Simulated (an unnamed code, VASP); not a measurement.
# One calculation of Sc, two programs

The input INCAR:

```
SYSTEM = Sc
ALGO = Normal ; EDIFF = 1E-6
ENCUT = 500 ; GGA_COMPAT = .FALSE.
ISIF = 2 ; ISMEAR = -1
LASPH = .TRUE. ; LCHARG = .FALSE.
LREAL = .FALSE. ; LWAVE = .FALSE.
NBANDS = 18 ; NELM = 120
PREC = Accurate ; SIGMA = 1.0
```

KPOINTS

```
k-points
0
G
  11 11 6
  0 0 0
```

Contents of POSCAR:

```
Sc
1.0
    3.2269060027      0.0000000000      0.0000000000
   -1.6134530014      2.7945825740      0.0000000000
    0.0000000000      0.0000000000      5.0094253455
Sc
2
Direct
    0.3333333333      0.6666666667      0.2500000000
    0.6666666667      0.3333333333      0.7500000000
```

Input for the unnamed code:

```yaml
crystal:
  lattice:
    - [3.2269060027, 0.0, 0.0]
    - [-1.6134530014, 2.794582574, 0.0]
    - [0.0, 0.0, 5.0094253455]
  atoms:
    - { symbol: Sc, position: [0.3333333333, 0.6666666667, 0.25] }
    - { symbol: Sc, position: [0.6666666667, 0.3333333333, 0.75] }
hamiltonian:
  xc: lda
  pseudopotentials:
    kind: paw
    paw:
      Sc: "pseudopotentials/Sc.paw"
basis:
  ecutwfc: 420
  fft_grid_basis: typed
kpoints:
  mp_grid: { grid: [11, 11, 6], shift: [0, 0, 0] }
magnetization:
  spin_polarized: false
scf:
  occupations: { method: fermi_dirac, width: 1.0 }
  lower_state_search: "off"
output:
  stress: true
```

Alike in both runs: task single point; functional LDA; k mesh 11 × 11 × 6; occupations fermi-dirac, width 1 eV; no spin polarisation.

|  | VASP | unnamed code |
| --- | --- | --- |
| version | VASP 6.6.1 | unnamed code |
| potentials or method | VASP PAW LDA potentials, release 64 (Sc_sv), cutoff 500 eV | plane waves (420 eV) with PAW, scalar-relativistic |
| valence electrons in the cell | 22 | 22 |

```csv
,VASP,unnamed code,unnamed code less VASP
pressure (GPa),8.6,8.9,+0.29
"traceless stress, the component that is largest in VASP (GPa)",2.36,2.39,+0.030
```

The unnamed code warns that its potentials were made for another functional, while VASP's fit it. LDA's correlation is that of Perdew and Zunger in VASP and of Perdew and Wang (1992) in the unnamed code.

How long it took:

|  | unnamed code | VASP |
| --- | --- | --- |
| wall time | 1.1 s | not given |
| run on | 2 threads | 1 core |
| processor | Arm Neoverse V2 | Intel Xeon 6975P-C (Granite Rapids) |
| launch command | `dft run input.yaml --threads 2 --pin off --max-ram 5120MiB --backend cpu --events-out ev --progress --plain --runs-dir out` | `mpirun -np 1 vasp_std > vasp.out` |

Each run was timed once on a host shared with other jobs, which can slow it. A run may also have computed things that aren't shown. The unnamed code was a development build. These times show the scale of the cost.

A closer look at the VASP input:

The output of the VASP run above holds a warning:

```
Your highest band is occupied at some k-points! Unless you are
performing a calculation for an insulator or semiconductor, without
unoccupied bands, you have included TOO FEW BANDS!! Please increase
the parameter NBANDS in file INCAR to ensure that the highest band
is unoccupied at all k-points. It is always recommended to include
a few unoccupied bands to accelerate the convergence of
molecular-dynamics runs (even for insulators or semiconductors),
since the presence of unoccupied bands improves wavefunction
prediction and helps to suppress 'band-crossings'.
```

With 18 bands the highest one wasn't always empty. A run without an empty band can't tell whether further states should be occupied, and if they should, its results are off.

The run was repeated with this line in the INCAR, all else as before:

```
NBANDS = 26
```

The warning no longer appears.

|  | first run | second run |
| --- | --- | --- |
| energy per atom, σ → 0 (eV) | -6.9997 | -6.9797 |
| pressure (GPa) | 8.58 | 8.98 |

With the change the energy per atom rises by 0.0200 eV and the pressure rises by 0.40 GPa. As far as this setting goes, the second run's values are the better ones. The other settings and the input cell are as before, and weren't tested.

Both runs used VASP 6.6.1, the later one in a build with local bug fixes that don't change this comparison.
